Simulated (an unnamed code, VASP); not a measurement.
## ZnSe (Stilleite): VASP beside the unnamed code

Wanted: the spread between two codes on one cell, functional and k mesh. The cell is taken from a series of runs on this material, whose earlier steps may have relaxed, scaled, displaced or heated it; both programs get it as it stands.

Calculated with the unnamed code; plane waves, with VASP 6.6.1 beside it; G0W0 gap at PBE, DFT+U.

### Step 1. The starting structure

The structure is cubic, space group F-43m (No. 216). Conventional cell: a = 5.668 Å, b = 5.668 Å, c = 5.668 Å, α = 90.00°, β = 90.00°, γ = 90.00°. Nearest to Zn lie 4 Se at 2.45 Å. Nearest to Se lie 4 Zn at 2.45 Å. Farther neighbours and most contacts between anions are not listed.

Coordinates:

```cif
data_structure
_symmetry_space_group_name_H-M 'P 1'
_symmetry_Int_Tables_number 1
_cell_length_a 4.0076
_cell_length_b 4.0076
_cell_length_c 4.0076
_cell_angle_alpha 60.000
_cell_angle_beta 60.000
_cell_angle_gamma 60.000
_cell_volume 45.51
loop_
_atom_site_label
_atom_site_type_symbol
_atom_site_fract_x
_atom_site_fract_y
_atom_site_fract_z
_atom_site_occupancy
Zn1 Zn 0.00000 0.00000 0.00000 1
Se2 Se 0.25000 0.25000 0.25000 1
```

### Step 2. VASP: G0W0 gap, PBE, DFT+U

Quasiparticle shifts depend on high empty states and on the cores, so they are the hardest test of two PAW sets.

Lines of VASP's logs that name or quote its potential files are left out.

The run reads the wave functions of an earlier VASP run, which isn't shown here.

Input file INCAR:

```
SYSTEM = ZnSe
PREC = Accurate
ENCUT = 430
ISMEAR = 0
SIGMA = 0.01
LREAL = .FALSE.
GGA = PE
NBANDS = 208
LASPH = .TRUE.
ALGO = EVGW0
NELMGW = 1
ENCUTGW = 150
NOMEGA = 64
PRECFOCK = Fast
NBANDSGW = 24
LWAVE = .FALSE.
LCHARG = .FALSE.
```

Input file POSCAR:

```
ZnSe
1.0
    0.0000000000      2.8338000000      2.8338000000
    2.8338000000      0.0000000000      2.8338000000
    2.8338000000      2.8338000000      0.0000000000
Zn Se
1 1
Direct
    0.0000000000      0.0000000000      0.0000000000
    0.2500000000      0.2500000000      0.2500000000
```

Input file KPOINTS:

```
Automatic mesh
0
Gamma
6 6 6
0 0 0
```

The projector-augmented-wave data sets are Zn_sv_GW and Se_GW (PBE family, release 64).

Run with:

```
> mpirun -np 8 vasp_std
```

Numbers of over 12 decimals in the logs are rounded to 6 here.

The program printed:

```text
[banner, memory and clock lines left out]
running    8 mpi-ranks, on    1 nodes
 distrk:  each k-point on    8 cores,    1 groups
 distr:  one band on    1 cores,    8 groups

 POSCAR found type information on POSCAR ZnSe
 POSCAR found :  2 types and       2 ions
|                                                                             |
|           W    W    AA    RRRRR   N    N  II  N    N   GGGG   !!!           |
|           W    W   A  A   R    R  NN   N  II  NN   N  G    G  !!!           |
|           W    W  A    A  R    R  N N  N  II  N N  N  G       !!!           |
|           W WW W  AAAAAA  RRRRR   N  N N  II  N  N N  G  GGG   !            |
|           WW  WW  A    A  R   R   N   NN  II  N   NN  G    G                |
|           W    W  A    A  R    R  N    N  II  N    N   GGGG   !!!           |
|                                                                             |
|     For optimal performance we recommend to set                             |
|       NCORE = 2 up to number-of-cores-per-socket                            |
|     NCORE specifies how many cores store one orbital (NPAR=cpu/NCORE).      |
|     This setting can greatly improve the performance of VASP for DFT.       |
|     The default, NCORE=1 might be grossly inefficient on modern             |
|     multi-core architectures or massively parallel machines. Do your [...]  |
|     Unfortunately you need to use the default for GW and RPA                |
|     calculations (for HF NCORE is supported but not extensively tested      |
|     yet).                                                                   |
|                                                                             |

|                                                                             |
|           W    W    AA    RRRRR   N    N  II  N    N   GGGG   !!!           |
|           W    W   A  A   R    R  NN   N  II  NN   N  G    G  !!!           |
|           W    W  A    A  R    R  N N  N  II  N N  N  G       !!!           |
|           W WW W  AAAAAA  RRRRR   N  N N  II  N  N N  G  GGG   !            |
|           WW  WW  A    A  R   R   N   NN  II  N   NN  G    G                |
|           W    W  A    A  R    R  N    N  II  N    N   GGGG   !!!           |
|                                                                             |
|     The default for ENCUTGWSOFT is different in this version of VASP.       |
|     please manually set ENCUTGWSOFT =150 in the INCAR file.                 |
|                                                                             |

 LDA part: xc-table for (Slater+PW92), standard interpolation
 found WAVECAR, reading the header
 POSCAR, INCAR and KPOINTS ok, starting setup
 FFT: planning ... GRIDC
 FFT: planning ... GRID_SOFT
 FFT: planning ... GRID
 reading WAVECAR
 the WAVECAR file was read successfully
 initial charge from wavefunction

 The Fermi energy was updated, please check that it is located mid-gap
 values below the HOMO (VB) or above the LUMO (CB) will cause erroneous energies
 E-fermi :   3.1864

 calculate exact exchange contribution
 the WAVEDER file was read successfully
|                                                                             |
|           W    W    AA    RRRRR   N    N  II  N    N   GGGG   !!!           |
|           W    W   A  A   R    R  NN   N  II  NN   N  G    G  !!!           |
|           W    W  A    A  R    R  N N  N  II  N N  N  G       !!!           |
|           W WW W  AAAAAA  RRRRR   N  N N  II  N  N N  G  GGG   !            |
|           WW  WW  A    A  R   R   N   NN  II  N   NN  G    G                |
|           W    W  A    A  R    R  N    N  II  N    N   GGGG   !!!           |
|                                                                             |
|     Automatic setting of frequency mesh for GW failed. Frequency mesh       |
|     properly not suitable for determining QP energies. Consider             |
|     increasing number of kpoints.                                           |
|                                                                             |

energies w=
    0.000    0.000    1.343    0.000    2.682    0.000    4.016    0.000
    5.342    0.000    6.657    0.000    7.959    0.000    9.247    0.000
   10.519    0.000   11.775    0.000   13.014    0.000   14.236    0.000
   15.442    0.000   16.632    0.000   17.807    0.000   18.968    0.000
   20.117    0.000   21.255    0.000   22.384    0.000   23.506    0.000
   24.622    0.000   25.736    0.000   26.849    0.000   27.963    0.000
   29.082    0.000   30.207    0.000   31.342    0.000   32.490    0.000
   33.653    0.000   34.836    0.000   36.042    0.000   37.275    0.000
   38.539    0.000   39.839    0.000   41.180    0.000   42.569    0.000
   44.012    0.000   45.516    0.000   47.090    0.000   48.743    0.000
   50.485    0.000   52.331    0.000   54.293    0.000   56.389    0.000
   58.638    0.000   61.064    0.000   63.696    0.000   66.566    0.000
   69.715    0.000   73.194    0.000   77.063    0.000   81.400    0.000
   86.302    0.000   91.896    0.000   98.346    0.000  105.870    0.000
  114.768    0.000  125.455    0.000  138.533    0.000  154.899    0.000
  175.959    0.000  204.043    0.000  243.313    0.000  302.014    0.000
 responsefunction array rank=     200
 LDA part: xc-table for (Slater+PW92), standard interpolation

 allocating   8 responsefunctions rank=   200
 shmem allocating  64 responsefunctions rank=   200
 response function shared by NCSHMEM nodes    1
 Doing            8  frequencies on each core in blocks of           64
NQ=   1    0.0000    0.0000    0.0000,
|.........|.........|.........|.........|.........|.........|.........|.........
 performed       1254000 updates of chi_q(r,r)
 total number of BLAS operations        328.88 Gflops
NQ=   2    0.1667    0.0000    0.0000,
|.........|.........|.........|.........|.........|.........|.........|.........
 performed       3187000 updates of chi_q(r,r)
 total number of BLAS operations        786.56 Gflops
NQ=   3    0.3333    0.0000    0.0000,
|.........|.........|.........|.........|.........|.........|.........|.........
 performed       5120000 updates of chi_q(r,r)
 total number of BLAS operations       1321.76 Gflops
NQ=   4    0.5000    0.0000    0.0000,
|.........|.........|.........|.........|.........|.........|.........|.........
 performed       6814000 updates of chi_q(r,r)
 total number of BLAS operations       1760.89 Gflops
NQ=   5    0.1667    0.1667    0.0000,
|.........|.........|.........|.........|.........|.........|.........|.........
 performed       8747000 updates of chi_q(r,r)
 total number of BLAS operations       2267.71 Gflops
NQ=   6    0.3333    0.1667    0.0000,
|.........|.........|.........|.........|.........|.........|.........|.........
 performed      11539000 updates of chi_q(r,r)
 total number of BLAS operations       3074.15 Gflops
NQ=   7    0.5000    0.1667    0.0000,
|.........|.........|.........|.........|.........|.........|.........|.........
 performed      14331000 updates of chi_q(r,r)
 total number of BLAS operations       3880.60 Gflops
NQ=   8   -0.3333    0.1667    0.0000,
|.........|.........|.........|.........|.........|.........|.........|.........
 performed      17123000 updates of chi_q(r,r)
 total number of BLAS operations       4687.04 Gflops
NQ=   9   -0.1667    0.1667    0.0000,
|.........|.........|.........|.........|.........|.........|.........|.........
 performed      19595000 updates of chi_q(r,r)
 total number of BLAS operations       5356.83 Gflops
NQ=  10    0.3333    0.3333    0.0000,
|.........|.........|.........|.........|.........|.........|.........|.........
 performed      21528000 updates of chi_q(r,r)
 total number of BLAS operations       5939.06 Gflops
NQ=  11    0.5000    0.3333    0.0000,
|.........|.........|.........|.........|.........|.........|.........|.........
 performed      24320000 updates of chi_q(r,r)
 total number of BLAS operations       6762.58 Gflops
NQ=  12   -0.3333    0.3333    0.0000,
|.........|.........|.........|.........|.........|.........|.........|.........
 performed      26792000 updates of chi_q(r,r)
 total number of BLAS operations       7447.00 Gflops
NQ=  13    0.5000    0.5000    0.0000,
|.........|.........|.........|.........|.........|.........|.........|.........
 performed      28346000 updates of chi_q(r,r)
 total number of BLAS operations       7895.91 Gflops
NQ=  14    0.5000    0.3333    0.1667,
|.........|.........|.........|.........|.........|.........|.........|.........
 performed      31437000 updates of chi_q(r,r)
 total number of BLAS operations       8779.48 Gflops
NQ=  15   -0.3333    0.3333    0.1667,
|.........|.........|.........|.........|.........|.........|.........|.........
 performed      34369000 updates of chi_q(r,r)
 total number of BLAS operations       9662.32 Gflops
NQ=  16   -0.3333    0.5000    0.1667,
|.........|.........|.........|.........|.........|.........|.........|.........
 performed      36851000 updates of chi_q(r,r)
 total number of BLAS operations      10425.38 Gflops
 resolving degeneracies of screened two electron integrals

 calculate QP shifts <psi_nk| G(iteration)W_0 |psi_nk>: iteration 1
 entering main loop
```

From OUTCAR (step 2):

```text
ion  position               nearest neighbor table
   1  0.000  0.000  0.000-   2 2.45   2 2.45   2 2.45   2 2.45
   2  0.250  0.250  0.250-   1 2.45   1 2.45   1 2.45   1 2.45

  LATTYP: Found a face centered cubic cell.
 ALAT       =     5.6676000000

 Subroutine GETGRP returns: Found 24 space group operations
 (whereof 24 operations were pure point group operations)

The static configuration has the point symmetry T_d .

 Found     16 irreducible k-points:

   k-points           NKPTS =     16   k-points in BZ     NKDIM =    216   number of bands    NBANDS=    208

   dimension x,y,z NGX =    28 NGY =   28 NGZ =   28
   dimension x,y,z NGXF=    56 NGYF=   56 NGZF=   56

   ENCUT  =  430.0 eV  31.60 Ry    5.62 a.u.   6.78  6.78  6.78*2*pi/ulx,y,z

   NELECT =      26.0000    total number of electrons

  energy-cutoff  :      430.00
  volume of cell :       45.51
      direct lattice vectors                 reciprocal lattice vectors
     0.000000000  2.833800000  2.833800000    -0.176441527  0.176441527  0.176441527
     2.833800000  0.000000000  2.833800000     0.176441527 -0.176441527  0.176441527
     2.833800000  2.833800000  0.000000000     0.176441527  0.176441527 -0.176441527

 k-points in reciprocal lattice and weights: Automatic mesh
   0.00000000  0.00000000  0.00000000       0.005
   0.16666667  0.00000000  0.00000000       0.037
   0.33333333  0.00000000  0.00000000       0.037
   0.50000000  0.00000000  0.00000000       0.019
   0.16666667  0.16666667  0.00000000       0.028
   0.33333333  0.16666667  0.00000000       0.111
   0.50000000  0.16666667  0.00000000       0.111
  -0.33333333  0.16666667  0.00000000       0.111
  -0.16666667  0.16666667  0.00000000       0.056
[...]
-0.33333333  0.33333333  0.16666667       0.111
  -0.33333333  0.50000000  0.16666667       0.056

 E-fermi :   3.1864

 QP shifts <psi_nk| G(iteration)W_0 |psi_nk>: iteration 1
 for sc-GW calculations column KS-energies equals QP-energies in previous step
 and V_xc(KS)=  KS-energies - (<T + V_ion + V_H > + <T+V_H+V_ion>^1  + <V_x>^1)
 k-point   1 :       0.0000    0.0000    0.0000
  band No.  KS-energies  QP-energies   sigma(KS)   V_xc(KS)     V^pw_x(r,r')   Z            occupation Imag(sigma)
    ...
     10      -5.0987      -5.7188     -34.3451     -33.4849     -42.8845       0.7209       2.0000       0.8954
     11       2.4508       1.6271     -15.4616     -14.4194     -16.9792       0.7904       2.0000       0.3387
     12       2.4508       1.6271     -15.4616     -14.4194     -16.9792       0.7904       2.0000       0.3387
     13       2.4508       1.6271     -15.4616     -14.4194     -16.9792       0.7904       2.0000       0.3387
     14       3.9220       4.3975     -10.3844     -10.9696      -6.9454       0.8126       0.0000      -0.3114
     15       8.4445       8.9265      -9.7690     -10.3651      -5.6756       0.8085       0.0000      -0.4758
     16       8.4445       8.9265      -9.7690     -10.3651      -5.6756       0.8085       0.0000      -0.4758
     17       8.4445       8.9265      -9.7690     -10.3651      -5.6756       0.8085       0.0000      -0.4758
    ...

 k-point   2 :       0.1667    0.0000    0.0000
  band No.  KS-energies  QP-energies   sigma(KS)   V_xc(KS)     V^pw_x(r,r')   Z            occupation Imag(sigma)
    ...
     10      -5.1001      -5.7196     -34.3355     -33.4749     -42.8751       0.7198       2.0000       0.8962
     11       0.5672      -0.3229     -14.6215     -13.4913     -16.3566       0.7877       2.0000       0.4256
     12       2.2130       1.3545     -15.2131     -14.1266     -16.7574       0.7901       2.0000       0.3507
     13       2.2130       1.3545     -15.2131     -14.1266     -16.7574       0.7901       2.0000       0.3507
     14       5.1748       5.6496     -10.7219     -11.3098      -7.2011       0.8075       0.0000      -0.3429
     15       8.4765       8.9501      -9.8821     -10.4677      -5.8175       0.8085       0.0000      -0.4878
     16       8.8379       9.3503      -9.8813     -10.5162      -5.7044       0.8071       0.0000      -0.5011
     17       8.8379       9.3503      -9.8813     -10.5162      -5.7044       0.8071       0.0000      -0.5011
    ...

 k-point   3 :       0.3333    0.0000    0.0000
  band No.  KS-energies  QP-energies   sigma(KS)   V_xc(KS)     V^pw_x(r,r')   Z            occupation Imag(sigma)
    ...
     10      -5.0949      -5.7131     -34.3647     -33.5081     -42.9143       0.7217       2.0000       0.8979
     11      -1.5873      -2.7327     -14.1420     -12.6740     -16.6690       0.7802       2.0000       0.6473
     12       1.8102       0.8913     -14.8345     -13.6685     -16.4421       0.7881       2.0000       0.3747
     13       1.8102       0.8913     -14.8345     -13.6685     -16.4421       0.7881       2.0000       0.3747
     14       5.3096       5.8133     -10.2999     -10.9214      -6.6307       0.8105       0.0000      -0.3622
     15       9.0716       9.5891      -9.7416     -10.3822      -5.5927       0.8076       0.0000      -0.5119
     16       9.0716       9.5891      -9.7416     -10.3822      -5.5927       0.8076       0.0000      -0.5119
     17      10.1426      10.6632      -9.6986     -10.3457      -5.2118       0.8044       0.0000      -0.6376
    ...

 k-point   4 :       0.5000    0.0000    0.0000
  band No.  KS-energies  QP-energies   sigma(KS)   V_xc(KS)     V^pw_x(r,r')   Z            occupation Imag(sigma)
    ...
     10      -4.9167      -5.5249     -33.8694     -33.0302     -42.2914       0.7247       2.0000       0.9163
     11      -2.6111      -3.9234     -12.6061     -10.9218     -15.1878       0.7791       2.0000       0.7717
     12       1.6343       0.6897     -14.6710     -13.4704     -16.3062       0.7867       2.0000       0.3855
     13       1.6343       0.6897     -14.6710     -13.4704     -16.3062       0.7867       2.0000       0.3855
     14       5.1654       5.6663     -10.3207     -10.9384      -6.6946       0.8109       0.0000      -0.3557
     15       8.9566       9.4593      -9.6209     -10.2419      -5.5518       0.8093       0.0000      -0.5006
     16       8.9566       9.4593      -9.6209     -10.2419      -5.5518       0.8093       0.0000      -0.5006
     17      11.1142      11.4868      -8.4921      -8.9535      -3.9078       0.8074       0.0000      -0.7126
    ...

[... 4 further parts left out ...]
```

### Correction: the frequency grid was too coarse

The log of VASP's run of step 2 holds a warning that should have been acted on:

```text
 -----------------------------------------------------------------------------
|                                                                             |
|           W    W    AA    RRRRR   N    N  II  N    N   GGGG   !!!           |
|           W    W   A  A   R    R  NN   N  II  NN   N  G    G  !!!           |
|           W    W  A    A  R    R  N N  N  II  N N  N  G       !!!           |
|           W WW W  AAAAAA  RRRRR   N  N N  II  N  N N  G  GGG   !            |
|           WW  WW  A    A  R   R   N   NN  II  N   NN  G    G                |
|           W    W  A    A  R    R  N    N  II  N    N   GGGG   !!!           |
|                                                                             |
|     Automatic setting of frequency mesh for GW failed. Frequency mesh       |
|     properly not suitable for determining QP energies. Consider             |
|     increasing number of kpoints.                                           |
|                                                                             |
 -----------------------------------------------------------------------------
```

With NOMEGA = 64 and the range left to VASP, the grid reaches 302 eV, and near 10 eV its points lie 1.27 eV apart. Its first step, 1.34 eV, is too large beside a starting gap of 1.47 eV. The warning suggests more k points, but the grid itself can be refined on the same mesh. A coarse grid also brings a wide broadening, because the default CSHIFT goes as OMEGAMAX/NOMEGA, and that shifts the quasiparticle levels.

The rerun takes more frequencies, sets the end of the grid's dense part (OMEGAMAX), and fixes CSHIFT so that grid and broadening can be tested one at a time. After a fresh ground state and empty bands, the GW step runs with these changes:

```diff
-NOMEGA = 64
+NOMEGA = 384
+MAXMEM = 1400
+OMEGAMAX = 30
+CSHIFT = 0.2
```

MAXMEM only caps each rank's memory. Started by `mpirun -np 16 vasp_std`, it gives these band edges in OUTCAR:

```text
 k-point   1 :       0.0000    0.0000    0.0000
  band No.  KS-energies  QP-energies   sigma(KS)   V_xc(KS)     V^pw_x(r,r')   Z            occupation Imag(sigma)
    ...
     13       2.4508       1.7673     -15.3128     -14.4194     -16.9792       0.7651       2.0000       0.0310
     14       3.9220       4.2218     -10.5917     -10.9696      -6.9454       0.7935       0.0000      -0.0380
```

One finer run alone wouldn't show convergence, so it is part of a series:

| run | NOMEGA | OMEGAMAX (eV) | CSHIFT (eV) | spacing near 10 eV (eV) | grid warning | gap (eV) |
| --- | --- | --- | --- | --- | --- | --- |
| first run | 64 | default | default | 1.27 | yes | 2.770 |
| the same again | 64 | default | default | 1.27 | yes | 2.770 |
| test | 192 | 30 | 0.4 | 0.30 | no | 2.473 |
| test | 192 | 30 | 0.2 | 0.30 | no | 2.453 |
| rerun | 384 | 30 | 0.2 | 0.15 | no | 2.454 |

Doubling the grid from 192 to 384 points moves the gap by 1 meV, and the warning is gone. Halving the broadening from 0.4 to 0.2 eV moves it by 20 meV. The rerun is thus converged in the frequency integration to about 0.02 eV. The first run was on 8 MPI ranks of Intel Xeon 6975P-C (Granite Rapids), shared host. The new runs used another build of VASP 6.6.1, on 16 MPI ranks of AMD EPYC (Zen 3) in a virtual machine, shared host.

The quasiparticle gap on this mesh is 2.45 eV, not 2.77 eV: the first grid put it 0.32 eV (13 %) too high. Any other number that rests on VASP's first quasiparticle levels is still that of the coarse grid. The reruns keep the bands, response cutoff and k mesh of the first, so they say nothing about convergence in those.

[end of part 1 of 2]

[Lines on the potential files, build, host, timing and source positions are cut from VASP's logs without a mark.]

[Logs are printed without paths, hosts, clocks, repeated set-up lines and the standing remarks that a program may print on its own settings, such as how far it seeks lower states.]

[Hosts, paths, dates, database ids (printed as entryN), source tags and the programs' standing remarks are cut or masked in the printed files.]
